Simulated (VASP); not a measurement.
# MgGaC4N4 (P-43m) in VASP: notebook

The runs below take MgGaC4N4 through single point, with PBE.

Program: VASP 6.6.1. These are calculated values, not measurements. Logs are shortened: lines on timing, memory, paths and dates and some standing lists are left out, and cuts for length are marked.

## 1. The cell of the first run

The structure is cubic, space group P-43m (No. 215). The conventional cell has a = 5.980 Å, b = 5.980 Å, c = 5.980 Å, α = 90.00°, β = 90.00°, γ = 90.00°. Within 2.7 Å of Mg (site symmetry -43m) lie 4 N at 2.04 Å. Within 2.6 Å of Ga (site symmetry -43m) lie 4 C at 1.97 Å. C (site symmetry 3m) has 1 N at 1.17 Å within 1.6 Å. Within 1.6 Å of N (site symmetry 3m) lie 1 C at 1.17 Å.

## 2. Single point, PBE

File INCAR:

```
SYSTEM = MgGaC4N4
PREC = Accurate
ENCUT = 600
EDIFF = 1E-6
ISMEAR = 0
SIGMA = 0.1
LREAL = .False.
LASPH = .True.
NELM = 120
ALGO = Normal
ISIF = 2
LWAVE = .False.
LCHARG = .False.
GGA = PE
NBANDS = 40
GGA_COMPAT = .False.
```

File KPOINTS:

```
regular mesh
0
Gamma
  4 4 4
  0 0 0
```

File POSCAR:

```
MgGaC4N4
1.0
    5.9798653848      0.0000000000      0.0000000000
    0.0000000000      5.9798653848      0.0000000000
    0.0000000000      0.0000000000      5.9798653848
Mg Ga C N
1 1 4 4
Direct
    0.5000000000      0.5000000000      0.5000000000
    0.0000000000      0.0000000000      0.0000000000
    0.1897925493      0.1897925493      0.1897925493
    0.1897925493      0.8102074507      0.8102074507
    0.8102074507      0.1897925493      0.8102074507
    0.8102074507      0.8102074507      0.1897925493
    0.3029581438      0.3029581438      0.3029581438
    0.3029581438      0.6970418562      0.6970418562
    0.6970418562      0.3029581438      0.6970418562
    0.6970418562      0.6970418562      0.3029581438
```

Potentials or basis: VASP PAW PBE potentials, release 64 (Mg_sv, Ga_d, C, N).

On the command line:

```bash
cat potpaw_PBE.64/Mg_sv/POTCAR potpaw_PBE.64/Ga_d/POTCAR potpaw_PBE.64/C/POTCAR potpaw_PBE.64/N/POTCAR > POTCAR
mpirun -np 1 vasp_std > vasp.out
```

OUTCAR:

```text
SYSTEM = MgGaC4N4
   PREC = Accurate
   ENCUT = 600
   EDIFF = 1E-6
   ISMEAR = 0
   LREAL = .False.
   LASPH = .True.
   NELM = 120
   ISIF = 2
   GGA = PE

 ion  position               nearest neighbor table
   1  0.500  0.500  0.500-
   2  0.000  0.000  0.000-   3 1.97   4 1.97   5 1.97   6 1.97
   3  0.190  0.190  0.190-   7 1.17   2 1.97
   4  0.190  0.810  0.810-   8 1.17   2 1.97
   5  0.810  0.190  0.810-   9 1.17   2 1.97
   6  0.810  0.810  0.190-  10 1.17   2 1.97
   7  0.303  0.303  0.303-   3 1.17
   8  0.303  0.697  0.697-   4 1.17
   9  0.697  0.303  0.697-   5 1.17
  10  0.697  0.697  0.303-   6 1.17

  LATTYP: Found a simple cubic cell.
 ALAT       =     5.9798653848

  Lattice vectors:

 A1 = (   5.9798653848,   0.0000000000,   0.0000000000)
 A2 = (   0.0000000000,   5.9798653848,   0.0000000000)
 A3 = (   0.0000000000,   0.0000000000,   5.9798653848)

Analysis of symmetry for initial positions (statically):
=====================================================================
 Subroutine PRICEL returns:
 Original cell was already a primitive cell.

 Routine SETGRP: Setting up the symmetry group for a
 simple cubic supercell.

 Subroutine GETGRP returns: Found 24 space group operations
 (whereof 24 operations were pure point group operations)
 out of a pool of 48 trial point group operations.

The static configuration has the point symmetry T_d .

Analysis of symmetry for dynamics (positions and initial velocities):
=====================================================================
 Subroutine PRICEL returns:
 Original cell was already a primitive cell.

 Routine SETGRP: Setting up the symmetry group for a
 simple cubic supercell.

 Subroutine GETGRP returns: Found 24 space group operations
 (whereof 24 operations were pure point group operations)
 out of a pool of 48 trial point group operations.

The dynamic configuration has the point symmetry T_d .

 Subroutine INISYM returns: Found 24 space group operations
 (whereof 24 operations are pure point group operations),
 and found     1 'primitive' translations

----------------------------------------------------------------------------------------

                                     Primitive cell

  volume of cell :     213.8328

  direct lattice vectors                    reciprocal lattice vectors
     5.979865385  0.000000000  0.000000000     0.167227845  0.000000000  0.000000000
     0.000000000  5.979865385  0.000000000     0.000000000  0.167227845  0.000000000
     0.000000000  0.000000000  5.979865385     0.000000000  0.000000000  0.167227845

  length of vectors
     5.979865385  5.979865385  5.979865385     0.167227845  0.167227845  0.167227845

  position of ions in fractional coordinates (direct lattice)
     0.500000000  0.500000000  0.500000000
     0.000000000  0.000000000  0.000000000
     0.189792549  0.189792549  0.189792549
     0.189792549  0.810207451  0.810207451
     0.810207451  0.189792549  0.810207451
     0.810207451  0.810207451  0.189792549
     0.302958144  0.302958144  0.302958144
     0.302958144  0.697041856  0.697041856
     0.697041856  0.302958144  0.697041856
     0.697041856  0.697041856  0.302958144

  ion indices of the primitive-cell ions
   primitive index   ion index
                 1           1
                 2           2
                 3           3
                 4           4
                 5           5
                 6           6
                 7           7
                 8           8
                 9           9
                10          10

----------------------------------------------------------------------------------------

 KPOINTS: regular mesh

Automatic generation of k-mesh.
 Grid dimensions read from file:
 generate k-points for:    4    4    4

 Generating k-lattice:

  Cartesian coordinates                     Fractional coordinates (reciprocal lattice)
     0.041806961  0.000000000  0.000000000     0.250000000  0.000000000  0.000000000
     0.000000000  0.041806961  0.000000000     0.000000000  0.250000000  0.000000000
     0.000000000  0.000000000  0.041806961     0.000000000  0.000000000  0.250000000

  Length of vectors
     0.041806961  0.041806961  0.041806961

  Shift w.r.t. Gamma in fractional coordinates (k-lattice)
     0.000000000  0.000000000  0.000000000

 Subroutine IBZKPT returns following result:
 ===========================================

 Found     10 irreducible k-points:

 Following reciprocal coordinates:
            Coordinates               Weight
  0.000000  0.000000  0.000000      1.000000
  0.250000  0.000000  0.000000      6.000000
  0.500000  0.000000  0.000000      3.000000
  0.250000  0.250000  0.000000     12.000000
  0.500000  0.250000  0.000000     12.000000
  0.500000  0.500000  0.000000      3.000000
  0.250000  0.250000  0.250000      8.000000
  0.500000  0.250000  0.250000     12.000000
  0.500000  0.500000  0.250000      6.000000
[... 38 lines left out ...]
     AMIX     =   0.40;   BMIX     =  1.00
     AMIX_MAG =   1.60;   BMIX_MAG =  1.00
  volume/ion in A,a.u.               =      21.38       144.30
  Fermi-wavevector in a.u.,A,eV,Ry     =   1.065780  2.014032 15.454671  1.135886
  Thomas-Fermi vector in A             =   2.201342
   LORBIT       =      0    0 simple, 1 ext, 2 COOP (PROOUT), +10 PAW based schemes
   GGA     = PE    functional components
   LHFCALC =     F    Hartree Fock is set to
   AEXX    =    0.0000 exact exchange contribution
   IVDW    =     0    specifies the selected vdW correction
   LEPSILON=     F    determine dielectric tensor
   LRPA    =     F    only Hartree local field effects (RPA)
 non-spin polarized calculation
 Gauss-broadening in eV      SIGMA  =   0.10
  energy-cutoff  :      600.00
  volume of cell :      213.83
 maximum number of plane-waves:      7184
 NGX is ok and might be reduce to    48
   NGX = 23   NGY = 23   NGZ = 23

 number of electron      58.9999964 magnetization

 Free energy of the ion-electron system (eV)
  ---------------------------------------------------
  ext. energy  EPLUGINS =         0.00000000
  ---------------------------------------------------
  free energy    TOTEN  =       -72.53921006 eV

  energy without entropy =      -72.49101454  energy(sigma->0) =      -72.51511230

 E-fermi :   1.8053     XC(G=0):  -6.9136

 val. band max:        1.7974523974   @ k =   0.2500   0.2500   0.2500
 cond. band min:       1.8761453461   @ k =   0.2500   0.2500   0.0000
 fundamental gap:      0.0786929487
 Fermi energy:         1.8053126437

 k-point     1 :       0.0000    0.0000    0.0000
  band No.  band energies     occupation
      1     -75.3472      2.00000
      2     -42.1140      2.00000
      3     -42.1140      2.00000
      4     -42.1140      2.00000
      5     -18.7645      2.00000
      6     -18.6552      2.00000
[... 32 lines left out ...]
     39       5.7916      0.00000
     40       7.3511      0.00000

 k-point     2 :       0.2500    0.0000    0.0000
  band No.  band energies     occupation
      1     -75.3472      2.00000
      2     -42.1141      2.00000
      3     -42.1140      2.00000
      4     -42.1140      2.00000
      5     -18.7494      2.00000
      6     -18.6703      2.00000
[... 32 lines left out ...]
     39       5.7250      0.00000
     40       6.1589      0.00000

 k-point     3 :       0.5000    0.0000    0.0000
  band No.  band energies     occupation
      1     -75.3472      2.00000
      2     -42.1141      2.00000
      3     -42.1140      2.00000
      4     -42.1140      2.00000
      5     -18.7218      2.00000
      6     -18.6981      2.00000
[... 251 lines left out ...]
  band No.  band energies     occupation
      1     -75.3472      2.00000
      2     -42.1140      2.00000
      3     -42.1140      2.00000
      4     -42.1140      2.00000
      5     -18.7132      2.00000
      6     -18.6749      2.00000
[... 32 lines left out ...]
     39       5.6296      0.00000
     40       5.8013      0.00000

 k-point    10 :       0.5000    0.5000    0.5000
  band No.  band energies     occupation
      1     -75.3471      2.00000
      2     -42.1140      2.00000
      3     -42.1140      2.00000
      4     -42.1140      2.00000
      5     -18.7178      2.00000
      6     -18.6694      2.00000
[... 32 lines left out ...]
     39       5.6053      0.00000
     40       5.6053      0.00000

------------------------ aborting loop because EDIFF is reached ----------------------------------------

  FORCE on cell =-STRESS in cart. coord.  units (eV):
  Direction    XX          YY          ZZ          XY          YZ          ZX
  --------------------------------------------------------------------------------------
  -------------------------------------------------------------------------------------
  Total        0.5564500      0.5564500      0.5564500      0.0000000      0.0000000      0.0000000
  in kB        4.1692941      4.1692941      4.1692941      0.0000000      0.0000000      0.0000000
  external PRESSURE =       4.1692941 kB  Pullay stress =       0.0000000 kB

 VOLUME and BASIS-vectors are now :
 -----------------------------------------------------------------------------
  energy-cutoff  :      600.00
  volume of cell :      213.83
      direct lattice vectors                 reciprocal lattice vectors
     5.979865385  0.000000000  0.000000000     0.167227845  0.000000000  0.000000000
     0.000000000  5.979865385  0.000000000     0.000000000  0.167227845  0.000000000
     0.000000000  0.000000000  5.979865385     0.000000000  0.000000000  0.167227845

 POSITION                                       TOTAL-FORCE (eV/Angst)
 -----------------------------------------------------------------------------------
      2.98993      2.98993      2.98993        -0.000000     -0.000000     -0.000000
      0.00000      0.00000      0.00000        -0.000000     -0.000000     -0.000000
      1.13493      1.13493      1.13493        -0.185745     -0.185745     -0.185745
      1.13493      4.84493      4.84493        -0.185745      0.185745      0.185745
      4.84493      1.13493      4.84493         0.185745     -0.185745      0.185745
      4.84493      4.84493      1.13493         0.185745      0.185745     -0.185745
      1.81165      1.81165      1.81165         0.189405      0.189405      0.189405
      1.81165      4.16822      4.16822         0.189405     -0.189405     -0.189405
      4.16822      1.81165      4.16822        -0.189405      0.189405     -0.189405
      4.16822      4.16822      1.81165        -0.189405     -0.189405      0.189405
 -----------------------------------------------------------------------------------
    total drift:                               -0.000000     -0.000000     -0.000000

  FREE ENERGIE OF THE ION-ELECTRON SYSTEM (eV)
  ---------------------------------------------------
  free  energy   TOTEN  =       -72.5392100592 eV

  energy  without entropy=      -72.4910145389  energy(sigma->0) =      -72.51511230
```

It took 65 s on 1 thread of Intel Xeon 6975P-C (Granite Rapids), shared host; peak memory 0.38 GiB.

What came out:

* Free energy: -72.5392 eV
* Pressure: 0.4 GPa
* Largest force: 0.328 eV/Å
* Band gap on the k mesh: zero (an odd number of electrons rules out a gap without spin polarisation)

Forces on the atoms (eV/Å):
```
Mg   0.000  0.000  0.000
Ga   0.000  0.000  0.000
C   -0.186 -0.186 -0.186
C   -0.186  0.186  0.186
C    0.186 -0.186  0.186
C    0.186  0.186 -0.186
N    0.189  0.189  0.189
N    0.189 -0.189 -0.189
N   -0.189  0.189 -0.189
N   -0.189 -0.189  0.189
```

Levels at points of the mesh, in eV from the Fermi level:
```csv
k point,band 25,band 26,band 27,band 28,band 29,band 30,band 31,band 32,band 33,band 34
"(0.00, 0.00, 0.00)",-6.43,-6.43,-6.43,-6.43,-6.43,-0.15,-0.15,-0.15,0.64,0.64
"(0.50, 0.00, 0.00)",-6.49,-6.49,-6.49,-6.25,-6.25,0.12,0.12,0.15,0.54,1.08
"(0.50, 0.50, 0.00)",-6.53,-6.44,-6.40,-6.32,-6.32,0.16,0.47,0.48,0.48,1.19
"(0.50, 0.50, 0.50)",-6.52,-6.52,-6.31,-6.31,-6.31,0.35,0.35,0.35,0.70,0.70
```

Caveat: the cutoff is under 1.25 times the usual one of these potentials, so pressure, stress and relaxed cells hold a basis-set (Pulay) error.

## 3. Single point, PBE

This run uses another cell than the first one, of 20.92 Å³/atom.

File INCAR:

```
SYSTEM = MgGaC4N4
  ALGO = Normal
  EDIFF = 1E-6
  ENCUT = 600
  GGA = PE
  GGA_COMPAT = .False.
  ISIF = 2
  ISMEAR = 0
  LASPH = .True.
  LCHARG = .False.
  LREAL = .False.
  LWAVE = .False.
  NBANDS = 40
  NELM = 120
  PREC = Accurate
  SIGMA = 0.1
```

File KPOINTS:

```
k-points
0
Gamma
  4 4 4
  0 0 0
```

File POSCAR:

```
MgGaC4N4
1.0
    5.9363154700      0.0000000000      0.0000000000
    0.0000000000      5.9363154700      0.0000000000
    0.0000000000      0.0000000000      5.9363154700
Mg Ga C N
1 1 4 4
Direct
    0.5000000000      0.5000000000      0.5000000000
    0.0000000000      0.0000000000      0.0000000000
    0.1843999200      0.1843999200      0.1843999200
    0.1843999200      0.8156000800      0.8156000800
    0.8156000800      0.1843999200      0.8156000800
    0.8156000800      0.8156000800      0.1843999200
    0.2981910100      0.2981910100      0.2981910100
    0.2981910100      0.7018089900      0.7018089900
    0.7018089900      0.2981910100      0.7018089900
    0.7018089900      0.7018089900      0.2981910100
```

Potentials or basis: VASP PAW PBE potentials, release 64 (Mg_sv, Ga_d, C, N).

On the command line:

```bash
cat potpaw_PBE.64/Mg_sv/POTCAR potpaw_PBE.64/Ga_d/POTCAR potpaw_PBE.64/C/POTCAR potpaw_PBE.64/N/POTCAR > POTCAR
mpirun -np 1 vasp_std > vasp.out
```

Run time: 86 s. Hardware: 1 thread of AMD EPYC 7R13 (Zen 3), shared host; peak memory 0.34 GiB.

It converged, with:

```yaml
Free_energy: -72.3466 eV
Pressure: 2.4 GPa
Largest_force: 0.878 eV/Å
Band_gap_on_the_k_mesh: zero (an odd number of electrons rules out a gap without spin polarisation)
```

Forces in eV/Å, atoms in the order of the input:
```
Mg   0.000  0.000  0.000
Ga   0.000  0.000  0.000
C    0.369  0.369  0.369
C    0.369 -0.369 -0.369
C   -0.369  0.369 -0.369
C   -0.369 -0.369  0.369
N    0.507  0.507  0.507
N    0.507 -0.507 -0.507
N   -0.507  0.507 -0.507
N   -0.507 -0.507  0.507
```

Levels at points of the mesh, in eV from the Fermi level:
```
           k point  band 26  band 27  band 28  band 29  band 30  band 31  band 32  band 33
(0.00, 0.00, 0.00)    -6.47    -6.41    -6.41    -6.41    -0.15    -0.15    -0.15     0.62
(0.50, 0.00, 0.00)    -6.51    -6.48    -6.25    -6.25     0.12     0.12     0.16     0.49
(0.50, 0.50, 0.00)    -6.46    -6.45    -6.32    -6.32     0.17     0.45     0.50     0.50
(0.50, 0.50, 0.50)    -6.56    -6.34    -6.34    -6.34     0.37     0.37     0.37     0.66
```

Caveat: the cutoff is under 1.25 times the usual one of these potentials, so pressure, stress and relaxed cells hold a basis-set (Pulay) error.

## 4. Single point, PBE

This run uses another cell than the first one, of 21.46 Å³/atom.

File INCAR:

```
SYSTEM = MgGaC4N4
PREC     = Accurate       ! precision mode
ENCUT    = 750            ! plane-wave cutoff, eV
EDIFF    = 1E-6           ! SCF threshold, eV
ISMEAR   = 0              ! smearing method
SIGMA    = 0.1            ! smearing width, eV
LREAL    = .False.        ! projectors in reciprocal space
LASPH    = .True.         ! aspherical terms in the spheres
NELM     = 120            ! most SCF steps
ALGO     = Normal         ! electronic algorithm
ISIF     = 2              ! what is computed and relaxed
LWAVE    = .False.        ! write WAVECAR
LCHARG   = .True.         ! write CHGCAR
GGA      = PE             ! functional
LELF     = .True.         ! ELF
LVHAR    = .True.       
NBANDS   = 40             ! bands
GGA_COMPAT= .False.
```

File KPOINTS:

```
regular mesh
0
Gamma
  6 6 6
  0 0 0
```

File POSCAR:

```
MgGaC4N4
1.0
    5.9872534318      0.0000000000      0.0000000000
    0.0000000000      5.9872534318      0.0000000000
    0.0000000000      0.0000000000      5.9872534318
Mg Ga C N
1 1 4 4
Direct
    0.5000000000      0.5000000000      0.5000000000
    0.0000000000      0.0000000000      0.0000000000
    0.1900205000      0.1900205000      0.1900205000
    0.1900205000      0.8099795000      0.8099795000
    0.8099795000      0.1900205000      0.8099795000
    0.8099795000      0.8099795000      0.1900205000
    0.3030548138      0.3030548138      0.3030548138
    0.3030548138      0.6969451862      0.6969451862
    0.6969451862      0.3030548138      0.6969451862
    0.6969451862      0.6969451862      0.3030548138
```

On the command line:

```bash
cat potpaw_PBE.64/Mg_sv/POTCAR potpaw_PBE.64/Ga_d/POTCAR potpaw_PBE.64/C/POTCAR potpaw_PBE.64/N/POTCAR > POTCAR
mpirun -np 1 vasp_std > vasp.out
```

Wall time 6 min (1 thread of Intel Xeon Platinum 8259CL at 2.50GHz (Skylake/Cascade Lake), shared host); peak memory 0.59 GiB.

It converged, with:

```yaml
Free_energy: -72.5500 eV
Pressure: 0.2 GPa
Largest_force: 0.386 eV/Å
Band_gap_on_the_k_mesh: zero (an odd number of electrons rules out a gap without spin polarisation)
```

Forces in eV/Å, atoms in the order of the input:
```
Mg   0.000  0.000  0.000
Ga   0.000  0.000  0.000
C   -0.223 -0.223 -0.223
C   -0.223  0.223  0.223
C    0.223 -0.223  0.223
C    0.223  0.223 -0.223
N    0.197  0.197  0.197
N    0.197 -0.197 -0.197
N   -0.197  0.197 -0.197
N   -0.197 -0.197  0.197
```

Levels at points of the mesh, in eV from the Fermi level:
| k point | band 27 | band 28 | band 29 | band 30 | band 31 | band 32 |
| --- | --- | --- | --- | --- | --- | --- |
| (0.00, 0.00, 0.00) | -6.44 | -6.44 | -6.44 | -0.15 | -0.15 | -0.15 |
| (0.50, 0.00, 0.00) | -6.49 | -6.26 | -6.26 | 0.11 | 0.11 | 0.14 |
| (0.50, 0.50, 0.00) | -6.41 | -6.33 | -6.33 | 0.15 | 0.46 | 0.47 |
| (0.50, 0.50, 0.50) | -6.31 | -6.31 | -6.31 | 0.34 | 0.34 | 0.34 |

## 5. The runs side by side

| cell | k mesh | cutoff (eV) | mended | gap on the mesh (eV) | pressure (GPa) | largest force (eV/Å) |
| --- | --- | --- | --- | --- | --- | --- |
| a = 5.980 Å, 10 atoms, atomic positions A | 4 × 4 × 4 | 600 | - | none | 0.4 | 0.33 |
| a = 5.936 Å, 10 atoms, atomic positions B | 4 × 4 × 4 | 600 | - | none | 2.4 | 0.88 |
| a = 5.987 Å, 10 atoms, atomic positions A | 6 × 6 × 6 | 750 | yes | none | 0.2 | 0.39 |

Alike in all rows: task single point; level PBE; potentials or basis VASP PAW PBE potentials, release 64 (Mg_sv, Ga_d, C, N); no spin polarisation; smearing gaussian 0.1 eV.

Caveats: the cutoff is under 1.25 times the usual one of these potentials, so pressure, stress and relaxed cells hold a basis-set (Pulay) error (at least some runs).

Total energies depend on the potentials used, so only differences within one code and one set of settings carry meaning.

The «fundamental gap» in VASP's log is the distance between the sampled levels on either side of the Fermi energy, which even a metal has on a finite mesh.

Refining the calculation:

A setting needs another look in some of the VASP runs behind these results. With these potentials the plane-wave cutoff is too low for an accurate stress. An incomplete basis shows most in the stress, where it acts as a false pressure (Pulay stress), and so also in a relaxed cell. The usual choice for stresses is about 1.3 times the largest ENMAX.

The runs in the next table were repeated with the change shown and all else as before. No other runs are compared here.

| run | change | quantity | first run | second run |
| --- | --- | --- | --- | --- |
| MgGaC4N4, PBE, 4×4×4 mesh, Mg_sv Ga_d, input cell of 21.38 Å³ per atom | ENCUT 600 → 650 | pressure (GPa) | 0.42 | 0.36 |
| MgGaC4N4, PBE, 4×4×4 mesh, Mg_sv Ga_d, input cell of 20.92 Å³ per atom | ENCUT 600 → 650 | pressure (GPa) | 2.40 | 2.35 |

The changes in the table are small in absolute terms, which could only be known by checking.

All runs used VASP 6.6.1, the later ones in a build with local bug fixes that don't change this comparison. The second runs took 90 s to 93 s each on one core of an Intel Xeon, on a shared host.
